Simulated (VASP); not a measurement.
A run of VASP 6.6.1 is set up as follows.

File INCAR:

```
SYSTEM = TaTeS
ALGO = Normal ; DIPOL = 0.5 0.5 0.291
EDIFF = 1E-8 ; ENCUT = 520
GGA = PE ; IBRION = 8
IDIPOL = 3 ; ISIF = 2
ISMEAR = -1 ; LASPH = .True.
LCHARG = .True. ; LDIPOL = .True.
LREAL = .False. ; LUSENCCL = .False.
LWAVE = .False. ; NELM = 60
NSW = 1 ; PREC = Accurate
SIGMA = 0.15
```

KPOINTS

```
k-points
0
Gamma
  18 18 1
  0 0 0
```

POSCAR

```
TaTeS
1.0
    3.5418957644     -0.0000002886      0.0000000000
   -1.7709476322      3.0673718539      0.0000000000
    0.0000000000      0.0000000000     30.6641230000
Ta Te S
1 1 1
Direct
    0.0000000000      0.0000000000      0.2854161608
    0.6666666667      0.3333333333      0.3487319904
    0.3333333333      0.6666666667      0.2399018488
```

Potentials or basis: VASP PAW PBE potentials, release 64 (Ta_pv, Te, S).

The run is started by

```console
$ cat potpaw_PBE.64/Ta_pv/POTCAR potpaw_PBE.64/Te/POTCAR potpaw_PBE.64/S/POTCAR > POTCAR
$ mpirun -np 1 vasp_std > vasp.out
```

Task: What does it give for the highest phonon frequency at Γ, LO-TO splitting left out?

Result: 304 cm⁻¹.

Task: Estimate the most unstable mode.

Result: 30i cm⁻¹.

Phonon frequencies in cm⁻¹ (negative: imaginary):
```
              q point                      frequencies
(0.000, 0.000, 0.000)  -30 0 0 109 109 193 243 243 304
```

Caveat: some modes are imaginary.

A closer look at the VASP input:

A setting needs another look in the VASP run above. The input combines linear response with the dipole correction (LDIPOL). VASP 6.6.1 accepts that, but its response along the slab's normal is then wrong, which can show as a false mode. The response step should run without the correction, or use finite differences.

The run was repeated with DIPOL, IDIPOL and LDIPOL removed from the response step, and nothing else changed.

|  | first run | second run |
| --- | --- | --- |
| lowest mode of the calculated cell (cm⁻¹) | -30 | 0 |
| highest mode of the calculated cell (cm⁻¹) | 304 | 315 |

A negative frequency stands for an imaginary one. With the change the lowest mode rises by 30 cm⁻¹ and the highest mode rises by 11 cm⁻¹ (3.6 %). As far as this setting goes, the second run's values are the better ones. The other settings and the input cell are as before, and weren't tested.

Both runs used VASP 6.6.1, the later one in a build with local bug fixes that don't change this comparison. The second took 61 min on one core of an Intel Xeon 6975P-C, on a shared host.
